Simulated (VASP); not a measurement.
# MgB2: input slips in a phonon run and what they do, part 2 of 2

Some phonon runs on MgB2 get a fault in the input on purpose. Which of them show, and how? The starting structure is a measured crystal structure from the Crystallography Open Database.

VASP 6.6.1.

Results so far: reference E2g 742.0 cm⁻¹; finite displacements, else as the reference E2g 731.2 cm⁻¹.

### 4. Modes with low precision and real-space projectors

Level of this step: LDA; plane waves and PAW (Mg, B) (VASP).

A slip made on purpose: low precision and real-space projectors. Against step 2 the input has PREC = Low, LREAL = Auto, IBRION = 6, NFREE = 2 and POTIM = 0.015 (also changed: NELM and NSW).

Contents of INCAR:

```
SYSTEM = MgB2
PREC = Low
ENCUT = 450
EDIFF = 1E-08
NELM = 60
ISMEAR = 0
SIGMA = 0.05
LREAL = Auto
ALGO = Normal
GGA = CA
NBANDS = 10
LORBIT = 11
LWAVE = .FALSE.
LCHARG = .FALSE.
KPAR = 4
IBRION = 6
NFREE = 2
POTIM = 0.015
NSW = 1
ISIF = 2
```

Contents of POSCAR:

```
MgB2
1.0
    3.0354427865      0.0000000000      0.0000000000
   -1.5177213933      2.6287705649      0.0000000000
    0.0000000000      0.0000000000      3.4395199472
Mg B
1 2
Direct
    0.0000000000      0.0000000000      0.0000000000
    0.6666666667      0.3333333333      0.5000000000
    0.3333333333      0.6666666667      0.5000000000
```

Contents of KPOINTS:

```
Automatic mesh
0
Gamma
12 12 10
0 0 0
```

PAW data sets: Mg and B (LDA family, release 64).

Launch:

```console
> mpirun -np 4 vasp_std
```

Output:

```text
[banner, memory and clock lines left out]
running    4 mpi-ranks, on    1 nodes
[...]
|                                                                             |
|               ----> ADVICE to this user running VASP <----                  |
|                                                                             |
|     You have a (more or less) 'small supercell' and for smaller cells       |
|     it is recommended to use the reciprocal-space projection scheme!        |
|     The real-space optimization is not efficient for small cells and it     |
|     is also less accurate ...                                               |
|     Therefore, set LREAL=.FALSE. in the INCAR file.                         |
|                                                                             |

 LDA part: xc-table for (Slater(with rela. corr.)+CA(PZ))
 , standard interpolation
 POSCAR, INCAR and KPOINTS ok, starting setup
[...]
entering main loop
       N       E                     dE             d eps       ncg     rms          rms(c)
DAV:   1    -0.797645136287E+00   -0.79765E+00   -0.35809E+03  2544   0.597E+02
DAV:   2    -0.188250622162E+02   -0.18027E+02   -0.17003E+02  3028   0.103E+02
DAV:   3    -0.192319568741E+02   -0.40689E+00   -0.40589E+00  2982   0.129E+01
DAV:   4    -0.192327729901E+02   -0.81612E-03   -0.81606E-03  2928   0.595E-01
[...]
DAV:  13    -0.172984402094E+02    0.35797E-08   -0.23147E-07  2790   0.386E-03    0.546E-04
DAV:  14    -0.172984401944E+02    0.15018E-07   -0.52953E-08  2582   0.119E-03    0.712E-05
DAV:  15    -0.172984401943E+02    0.45588E-10   -0.11379E-09  1436   0.251E-04
   1 F= -.17298440E+02 E0= -.17298261E+02  d E =-.358209E-03
[... from here on, the cycles between the ionic steps are left out ...]
   2 F= -.17296030E+02 E0= -.17295851E+02  d E =-.358734E-03
   3 F= -.17296030E+02 E0= -.17295851E+02  d E =-.358733E-03
   4 F= -.17295109E+02 E0= -.17294929E+02  d E =-.359975E-03
   5 F= -.17295109E+02 E0= -.17294929E+02  d E =-.359972E-03
   6 F= -.17296756E+02 E0= -.17296542E+02  d E =-.426597E-03
   7 F= -.17296757E+02 E0= -.17296544E+02  d E =-.426718E-03
   8 F= -.17297032E+02 E0= -.17296854E+02  d E =-.356427E-03
   9 F= -.17297032E+02 E0= -.17296854E+02  d E =-.356428E-03
 Finite differences progress:
  Degree of freedom:   4/  4
  Displacement:        2/  2
  Total:               8/  8
```

It took 49 s on 4 MPI ranks of AMD EPYC 7R43, shared host; peak memory 0.83 GiB.

From OUTCAR (step 4):

```text
  Total        0.1820259      0.1820259     -0.1907015     -0.0000000     -0.0000000      0.0000000
  in kB       10.6260367     10.6260367    -11.1324839     -0.0000000     -0.0000000      0.0000000
  external PRESSURE =       3.3731965 kB  Pullay stress =       0.0000000 kB

 POSITION                                       TOTAL-FORCE (eV/Angst)
 -----------------------------------------------------------------------------------
      0.00000      0.00000      0.00000        -0.000000      0.000000     -0.071476
      1.51772      0.87626      1.70476         0.000000      0.000000      0.208066
     -0.00000      1.75251      1.71976         0.000000      0.000000     -0.136589
 -----------------------------------------------------------------------------------
    total drift:                               -0.000000     -0.000000      0.046136

  FREE ENERGIE OF THE ION-ELECTRON SYSTEM (eV)
  ---------------------------------------------------
  free  energy   TOTEN  =       -17.2970318946 eV

  energy  without entropy=      -17.2966754668  energy(sigma->0) =      -17.29685368

[... 2 parts as in an earlier step ...]

[... 1 further part left out ...]
[key lines of the parts left out:]
E-fermi :   5.5359
```

Three frequencies should lie near zero, those of the translations, and here fewer than three do (the smallest in size are -51.2, -71.4 and -71.4 cm⁻¹), so no mode of this run is used. As printed, the frequencies run from -71.4 to 760.2 cm⁻¹, imaginary ones as negative numbers.

### 5. Modes with a cutoff far too low

A slip made on purpose: a cutoff far too low. Against step 2 the input has ENCUT = 180 (also changed: NELM).

Contents of INCAR:

```
SYSTEM = MgB2
PREC = Accurate
ENCUT = 180
EDIFF = 1E-08
NELM = 60
ISMEAR = 0
SIGMA = 0.05
LREAL = .FALSE.
ALGO = Normal
GGA = CA
NBANDS = 10
LORBIT = 11
LWAVE = .FALSE.
LCHARG = .FALSE.
KPAR = 4
IBRION = 8
ISIF = 2
```

POSCAR is that of step 4.

KPOINTS is that of step 4.

Launch:

```console
> mpirun -np 4 vasp_std
```

Output:

```text
[... set-up lines as in an earlier step ...]
 entering main loop
       N       E                     dE             d eps       ncg     rms          rms(c)
DAV:   1    -0.104818457597E+02   -0.10482E+02   -0.22652E+03  2564   0.284E+02
DAV:   2    -0.182379562475E+02   -0.77561E+01   -0.72727E+01  3058   0.552E+01
DAV:   3    -0.183590554977E+02   -0.12110E+00   -0.12094E+00  2866   0.578E+00
DAV:   4    -0.183592123060E+02   -0.15681E-03   -0.15680E-03  2848   0.223E-01
[...]
DAV:  13    -0.166562310098E+02    0.23570E-06   -0.20841E-07  2786   0.321E-03    0.443E-04
DAV:  14    -0.166562309336E+02    0.76203E-07   -0.11421E-08  1940   0.567E-04    0.747E-05
DAV:  15    -0.166562309314E+02    0.22187E-08   -0.42411E-10  1350   0.125E-04
   1 F= -.16656231E+02 E0= -.16656049E+02  d E =-.363614E-03
 Linear response reoptimize wavefunctions to high precision
DAV:   1    -0.166562309327E+02   -0.13397E-08   -0.10966E-10  1526   0.531E-05
DAV:   2    -0.166562309327E+02    0.51159E-11   -0.60903E-12  1288   0.168E-05
 Linear response DOF=           4
 Linear response progress:
[...]
RMM:   9    -0.436686805713E-01    0.12755E-06    0.14856E-08 16066   0.203E-05    0.178E-06
RMM:  10    -0.436686681282E-01    0.12443E-07    0.32526E-09 14939   0.627E-06    0.333E-07
RMM:  11    -0.436686947586E-01   -0.26630E-07    0.39734E-09  9563   0.465E-06    0.324E-08
 first order change of Fermi-energy  -0.23773E-04
 force on displaced ion       2 direction 1 : -16.254  -0.003   0.000
 Linear response progress:
  Degree of freedom:   4/  4
       N       E                     dE             d eps       ncg     rms          rms(c)
RMM:   1    -0.399077469544E-01   -0.39908E-01    0.45762E-02  6869   0.908E-01
RMM:   2    -0.403934257442E-01   -0.48568E-03   -0.31620E-04  5065   0.100E-01    0.117E-01
RMM:   3    -0.402641987071E-01    0.12923E-03   -0.36744E-04  4822   0.102E-01    0.488E-02
RMM:   4    -0.406237223364E-01   -0.35952E-03   -0.16454E-04  4934   0.663E-02    0.922E-03
[...]
RMM:   9    -0.406704231636E-01   -0.10128E-07   -0.15722E-09  5641   0.132E-05    0.854E-07
RMM:  10    -0.406703843024E-01    0.38861E-07   -0.96353E-10  4328   0.639E-06    0.286E-07
RMM:  11    -0.406703801831E-01    0.41192E-08   -0.19460E-09  3436   0.622E-06    0.505E-08
 first order change of Fermi-energy   0.10876E-03
 force on displaced ion       2 direction 3 :  -0.000   0.000 -10.786
 Linear response finished
```

Run time: 19 s. Hardware: 4 MPI ranks; peak memory 0.6 GiB.

Parts of OUTCAR (step 5):

```text
  Total       -2.2130473     -2.2130473     -2.7774973      0.0000000      0.0000000     -0.0000000
  in kB     -129.1899443   -129.1899443   -162.1405575      0.0000000      0.0000000     -0.0000000
  external PRESSURE =    -140.1734820 kB  Pullay stress =       0.0000000 kB

 POSITION                                       TOTAL-FORCE (eV/Angst)
 -----------------------------------------------------------------------------------
      0.00000      0.00000      0.00000         0.000000     -0.000000      0.000000
      1.51772      0.87626      1.71976         0.000000      0.000000     -0.000000
     -0.00000      1.75251      1.71976        -0.000000      0.000000      0.000000
 -----------------------------------------------------------------------------------
    total drift:                               -0.000000      0.000000      0.000000

[... 1 part as in an earlier step ...]

[... 1 further part left out ...]
```

With a cutoff far too low the modes are E2g 867.2, B1g 670.9, A2u 418.1, E1u 352.2 cm⁻¹; the largest shift is +125.2 cm⁻¹, in E2g, from the reference.

### 6. Modes with a structure that was not relaxed

A slip made on purpose: a structure that was not relaxed. Against step 2 the input has another starting structure (also changed: NELM).

Changes to INCAR since step 5:

```diff
@@ -2,3 +2,3 @@
 PREC = Accurate
-ENCUT = 180
+ENCUT = 450
 EDIFF = 1E-08
```

Contents of POSCAR:

```
MgB2
1.0
    3.0850000000      0.0000000000      0.0000000000
   -1.5425000000      2.6716883707      0.0000000000
    0.0000000000      0.0000000000      3.5230000000
Mg B
1 2
Direct
    0.0000000000      0.0000000000      0.0000000000
    0.6666666667      0.3333333333      0.5000000000
    0.3333333333      0.6666666667      0.5000000000
```

KPOINTS is that of step 5.

Launch:

```console
> mpirun -np 4 vasp_std
```

Output:

```text
[... set-up lines as in an earlier step ...]
 entering main loop
       N       E                     dE             d eps       ncg     rms          rms(c)
DAV:   1    -0.167733397166E+00   -0.16773E+00   -0.36139E+03  2480   0.596E+02
DAV:   2    -0.186596320722E+02   -0.18492E+02   -0.17327E+02  3046   0.100E+02
DAV:   3    -0.190875831840E+02   -0.42795E+00   -0.42632E+00  2968   0.135E+01
DAV:   4    -0.190884604805E+02   -0.87730E-03   -0.87722E-03  2952   0.632E-01
[...]
DAV:  12    -0.172446135066E+02    0.55502E-05   -0.21831E-05  2578   0.223E-02    0.649E-04
DAV:  13    -0.172446135264E+02   -0.19802E-07   -0.24779E-07  2820   0.395E-03    0.459E-04
DAV:  14    -0.172446135182E+02    0.82760E-08   -0.22262E-08  2490   0.786E-04
   1 F= -.17244614E+02 E0= -.17244429E+02  d E =-.369249E-03
 Linear response reoptimize wavefunctions to high precision
DAV:   1    -0.172446135182E+02   -0.43201E-11   -0.40445E-10  1822   0.156E-04
 Linear response DOF=           4
 Linear response progress:
  Degree of freedom:   1/  4
[...]
RMM:  11    -0.452401038625E-01    0.51675E-08    0.17847E-10 12436   0.358E-05    0.989E-08
 first order change of Fermi-energy  -0.30903E-04
 force on displaced ion       2 direction 1 : -10.441  -0.003   0.000
 Linear response progress:
  Degree of freedom:   4/  4
       N       E                     dE             d eps       ncg     rms          rms(c)
RMM:   1    -0.412263755087E-01   -0.41226E-01    0.41710E-02  6718   0.110E+00
RMM:   2    -0.416381858576E-01   -0.41181E-03   -0.34890E-04  5063   0.123E-01    0.128E-01
RMM:   3    -0.414456730847E-01    0.19251E-03   -0.39598E-04  4864   0.111E-01    0.578E-02
RMM:   4    -0.417597297193E-01   -0.31406E-03   -0.19160E-04  5079   0.733E-02    0.133E-02
RMM:   5    -0.417638881456E-01   -0.41584E-05   -0.29240E-06  5342   0.110E-02    0.174E-03
RMM:   6    -0.417648318983E-01   -0.94375E-06   -0.64253E-08  5494   0.149E-03    0.777E-04
RMM:   7    -0.417590046207E-01    0.58273E-05   -0.84741E-09  5247   0.535E-04    0.345E-05
RMM:   8    -0.417592567777E-01   -0.25216E-06   -0.37094E-09  5782   0.734E-05    0.150E-05
RMM:   9    -0.417592550591E-01    0.17186E-08   -0.42446E-09  5747   0.388E-05    0.842E-07
 first order change of Fermi-energy   0.97345E-04
 force on displaced ion       2 direction 3 :   0.000   0.000 -10.827
 Linear response finished
```

Run time: 74 s. Hardware: 4 MPI ranks; peak memory 1.4 GiB.

OUTCAR, selected parts (step 6):

```text
  Total       -1.5362216     -1.5362216     -1.3694835     -0.0000000     -0.0000000      0.0000000
  in kB      -84.7638830    -84.7638830    -75.5637966     -0.0000000     -0.0000000      0.0000000
  external PRESSURE =     -81.6971875 kB  Pullay stress =       0.0000000 kB

 POSITION                                       TOTAL-FORCE (eV/Angst)
 -----------------------------------------------------------------------------------
      0.00000      0.00000      0.00000         0.000000      0.000000      0.000000
      1.54250      0.89056      1.76150         0.000000      0.000000     -0.000000
     -0.00000      1.78113      1.76150        -0.000000      0.000000      0.000000
 -----------------------------------------------------------------------------------
    total drift:                                0.000000     -0.000000      0.000000

[... 1 part as in an earlier step ...]

[... 1 further part left out ...]
```

With a structure that was not relaxed the modes are E2g 686.0, B1g 685.8, A2u 374.8, E1u 321.3 cm⁻¹; the largest shift is -56.0 cm⁻¹, in E2g, from the reference.

### 7. Modes with one-sided displacements

A slip made on purpose: one-sided displacements. Against step 2 the input has IBRION = 6, NFREE = 1 and POTIM = 0.015 (also changed: NELM and NSW).

Changes to INCAR since step 6:

```diff
@@ -15,3 +15,6 @@
 KPAR = 4
-IBRION = 8
+IBRION = 6
+NFREE = 1
+POTIM = 0.015
+NSW = 1
 ISIF = 2
```

Contents of POSCAR:

```
MgB2
1.0
    3.0354427865      0.0000000000      0.0000000000
   -1.5177213933      2.6287705649      0.0000000000
    0.0000000000      0.0000000000      3.4395199472
Mg B
1 2
Direct
    0.0000000000      0.0000000000      0.0000000000
    0.6666666667      0.3333333333      0.5000000000
    0.3333333333      0.6666666667      0.5000000000
```

KPOINTS is that of step 6.

Launch:

```console
> mpirun -np 4 vasp_std
```

Output:

```text
[... set-up lines as in an earlier step ...]
 entering main loop
       N       E                     dE             d eps       ncg     rms          rms(c)
[... 15 cycles as in an earlier step ...]
   1 F= -.17286296E+02 E0= -.17286115E+02  d E =-.363435E-03
[...]
2 F= -.17285699E+02 E0= -.17285517E+02  d E =-.363654E-03
[...]
3 F= -.17285448E+02 E0= -.17285266E+02  d E =-.364859E-03
[...]
4 F= -.17284923E+02 E0= -.17284703E+02  d E =-.439214E-03
[...]
5 F= -.17284959E+02 E0= -.17284778E+02  d E =-.361856E-03
 Finite differences progress:
  Degree of freedom:   4/  4
  Displacement:        1/  1
  Total:               4/  4
```

Wall time 40 s (4 MPI ranks); peak memory 0.87 GiB.

Parts of OUTCAR (step 7):

```text
  Total        0.0014801      0.0014801      0.0007090     -0.0000000      0.0000000      0.0000000
  in kB        0.0864048      0.0864048      0.0413890     -0.0000000      0.0000000      0.0000000
  external PRESSURE =       0.0713996 kB  Pullay stress =       0.0000000 kB

 POSITION                                       TOTAL-FORCE (eV/Angst)
 -----------------------------------------------------------------------------------
      0.00000      0.00000      0.00000        -0.000000      0.000000      0.056567
      1.51772      0.87626      1.73476         0.000000     -0.000000     -0.178307
     -0.00000      1.75251      1.71976         0.000000      0.000000      0.121740
 -----------------------------------------------------------------------------------
    total drift:                                0.000000     -0.000000     -0.000012

  FREE ENERGIE OF THE ION-ELECTRON SYSTEM (eV)
  ---------------------------------------------------
  free  energy   TOTEN  =       -17.2849591065 eV

  energy  without entropy=      -17.2845972502  energy(sigma->0) =      -17.28477818

[... 2 parts as in an earlier step ...]

[... 1 further part left out ...]
[key lines of the parts left out:]
E-fermi :   5.5377
```

With one-sided displacements the modes are E2g 731.2, B1g 709.3, A2u 423.3, E1u 355.3 cm⁻¹, as with finite displacements, else as the reference.

### 8. The runs compared

```tsv
run	ended	E2g	B1g	A2u	E1u	method	core minutes
reference	converged	742.0	709.3	423.3	355.1	perturbation theory	5.0
finite displacements, else as the reference	converged	731.2	709.3	423.3	355.3	finite displacements	3.4
low precision and real-space projectors	finished, not usable	-	-	-	-	finite displacements	3.27
a cutoff far too low	converged	867.2	670.9	418.1	352.2	perturbation theory	1.25
a structure that was not relaxed	converged	686.0	685.8	374.8	321.3	perturbation theory	4.93
one-sided displacements	converged	731.2	709.3	423.3	355.3	finite displacements	2.67
```

Modes are in cm⁻¹, degenerate ones as one, matched between runs by symmetry and order. A number in brackets counts the listed modes of one symmetry from the lowest. The symmetry labels come from an automatic analysis and can be wrong where levels nearly coincide. Core minutes are wall time times ranks of the run shown, on a shared host.

### 9. Results

```
E2g, reference                                   : 742.0 cm⁻¹
E1u, reference                                   : 355.1 cm⁻¹
E2g, finite displacements, else as the reference : 731.2 cm⁻¹
E1u, finite displacements, else as the reference : 355.3 cm⁻¹
E2g, a cutoff far too low                        : 867.2 cm⁻¹
E1u, a cutoff far too low                        : 352.2 cm⁻¹
E2g, a structure that was not relaxed            : 686.0 cm⁻¹
E1u, a structure that was not relaxed            : 321.3 cm⁻¹
E2g, one-sided displacements                     : 731.2 cm⁻¹
E1u, one-sided displacements                     : 355.3 cm⁻¹
run with low precision and real-space projectors : finished, not usable
```

**Reading.** Finished, but so rough that the translations don't all come out near zero: low precision and real-space projectors. Finished, but with signs in the output that stand out against the reference: a cutoff far too low, with modes off by up to +125 cm⁻¹, in E2g (signs: a pressure of -14.0 GPa on the undisplaced cell); a structure that was not relaxed, with modes off by up to -56 cm⁻¹, in E2g (signs: a pressure of -8.2 GPa on the undisplaced cell). Little came of one-sided displacements in this material. Runs with finite displacements are held against the sound run of that kind. The reference (perturbation theory) and the sound run with finite displacements differ by -10.8 cm⁻¹ in E2g themselves, and which lies nearer isn't tested. Further runs on this material are not shown.

### Going back: too coarse a k mesh for the modes

This part doesn't show the input or log of the run discussed here.

The reference modes, of the phonon run of MgB2 at LDA with ENCUT = 450, a volume of 9.15 Å³ an atom, a 12×12×10 mesh, SIGMA = 0.05 and PREC = Accurate, come from a 12×12×10 mesh. Force constants can need a much denser mesh than the energy does, above all for a soft mode, which is a small difference of large terms, or where a displacement moves states near the Fermi level. VASP doesn't warn of that.

Below, "first run" is the phonon run of MgB2 at LDA with ENCUT = 450, a volume of 9.15 Å³ an atom, a 12×12×10 mesh, SIGMA = 0.05 and PREC = Accurate, whose input and log are not printed here. The reruns have denser meshes. Changes from the first run's INCAR to the rerun's:

```diff
-KPAR = 4
```

The rerun's KPOINTS:

```
Automatic mesh
0
Gamma
36 36 28
0 0 0
```

KPAR sets how the ranks divide the work, and VASP may round the number of bands up to suit it. The runs side by side (optical modes are numbered from each first run's own lowest and followed by their patterns; imaginary ones are negative):

| run | k mesh | optical mode 1 (cm⁻¹) | optical mode 4 (cm⁻¹) | optical mode 5 (cm⁻¹) | wall time |
| --- | --- | --- | --- | --- | --- |
| first run | 12×12×10 | 355.1 | 709.3 | 742.0 | 75 s on 4 ranks |
| the same again | 12×12×10 | 355.1 | 709.3 | 742.0 | 50 s on 4 ranks |
| test | 16×16×12 | 353.4 | 710.7 | 661.2 | 1.7 min on 4 ranks |
| test | 20×20×16 | 353.7 | 711.4 | 529.9 | 2.9 min on 4 ranks |
| test | 24×24×20 | 353.7 | 711.4 | 660.1 | 6.1 min on 4 ranks |
| test | 30×30×24 | 353.5 | 711.5 | 613.2 | 8.5 min on 8 ranks |
| rerun | 36×36×28 | 353.6 | 712.0 | 593.9 | 23 min on 8 ranks |

The series hasn't fully settled: over its last three rows optical mode 5 still varies by 66.2 cm⁻¹, so the rerun is uncertain by about that much. The first run was on 4 MPI ranks of AMD EPYC 7R43 (Zen 3), shared host. The later ones used another build of VASP 6.6.1, on AMD EPYC (Zen 3 and Zen 4) in virtual machines on shared hosts, so their times compare only roughly.

Optical mode 5 goes from 742.0 to 593.9 cm⁻¹ (-20.0 %). The rerun is the best estimate, in place of the reference's values. Runs above that weren't repeated still carry their own mesh's error, and shouldn't be taken as converged.

[Lines on the potential files, build, host, timing and source positions are cut from VASP's logs without a mark.]

[Logs are printed without paths, hosts, clocks, repeated set-up lines and the standing remarks that a program may print on its own settings, such as how far it seeks lower states.]

[Hosts, paths, dates, database ids (printed as entryN), source tags and the programs' standing remarks are cut or masked in the printed files.]
